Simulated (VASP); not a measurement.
Crystal: MgO.

```
CELL_PARAMETERS angstrom
3.32969 0.00000 0.00000
-1.66485 2.88360 0.00000
0.00000 0.00000 5.01588
ATOMIC_POSITIONS crystal
Mg 0.66667 0.33333 0.50216
Mg 0.33333 0.66667 0.00216
O 0.66667 0.33333 0.90244
O 0.33333 0.66667 0.40244
```

Base run:

| Quantity | Value |
| --- | --- |
| Program | VASP 6.6.1 |
| Functional | LDA |
| Potentials or basis | VASP PAW LDA potentials, release 64 (Mg_sv, O) |
| Cutoff | 600 eV |
| k mesh | 9 × 9 × 6 |
| Occupations | fermi-dirac, width 0.05 eV |
| Spin | no spin polarisation |

Its results: band gap on the k mesh 3.27 eV, direct; pressure -6.2 GPa; largest force 0.050 eV/Å.

Question: The run is repeated on the same cell with these changes: potentials or basis from VASP PAW LDA potentials, release 64 (Mg_sv, O) to VASP PAW LDA potentials, release 64 (Mg, O); cutoff from 600 eV to 520 eV; further incar settings from ALGO = Normal; EDIFF = 1e-06; NBANDS = 24 to ALGO = Normal; EDIFF = 1e-07; NBANDS = 16; valence electrons from 32 to 16. What comes out?

Answer: Band gap on the k mesh 3.25 eV, direct; pressure -7.6 GPa; largest force 0.068 eV/Å.

Caveats: the cutoff is under 1.25 times the usual one of these potentials, so pressure, stress and relaxed cells hold a basis-set (Pulay) error (some runs).

A k mesh can miss the band edges.

Follow-up:

There is a fault in the input of one of the VASP runs behind these results (MgO, LDA, 9×9×6 mesh, Mg_sv). ENCUT = 600 eV leaves little margin over the default cutoff (ENMAX) of the Mg_sv potential. An incomplete basis shows most in the stress, where it acts as a false pressure (Pulay stress), and so also in a relaxed cell. The usual choice for stresses is about 1.3 times the largest ENMAX.

The run was repeated with this line in the INCAR, and nothing else changed:

```
ENCUT = 650
```

|  | first run | second run |
| --- | --- | --- |
| pressure (GPa) | -6.22 | -6.53 |
| gap on the k mesh (eV) | 3.27 | 3.27 |
| largest force on an atom (eV/Å) | 0.050 | 0.048 |

With the change the pressure falls by 0.31 GPa. As far as this setting goes, the second run's values are the better ones. The other settings and the input cell are as before, and weren't tested.

Both runs used VASP 6.6.1, the later one in a build with local bug fixes that don't change this comparison. The second took 49 s on one core of an Intel Xeon Platinum 8375C, on a shared host.

The runs were launched with `mpirun -np 1 vasp_std > vasp.out`.
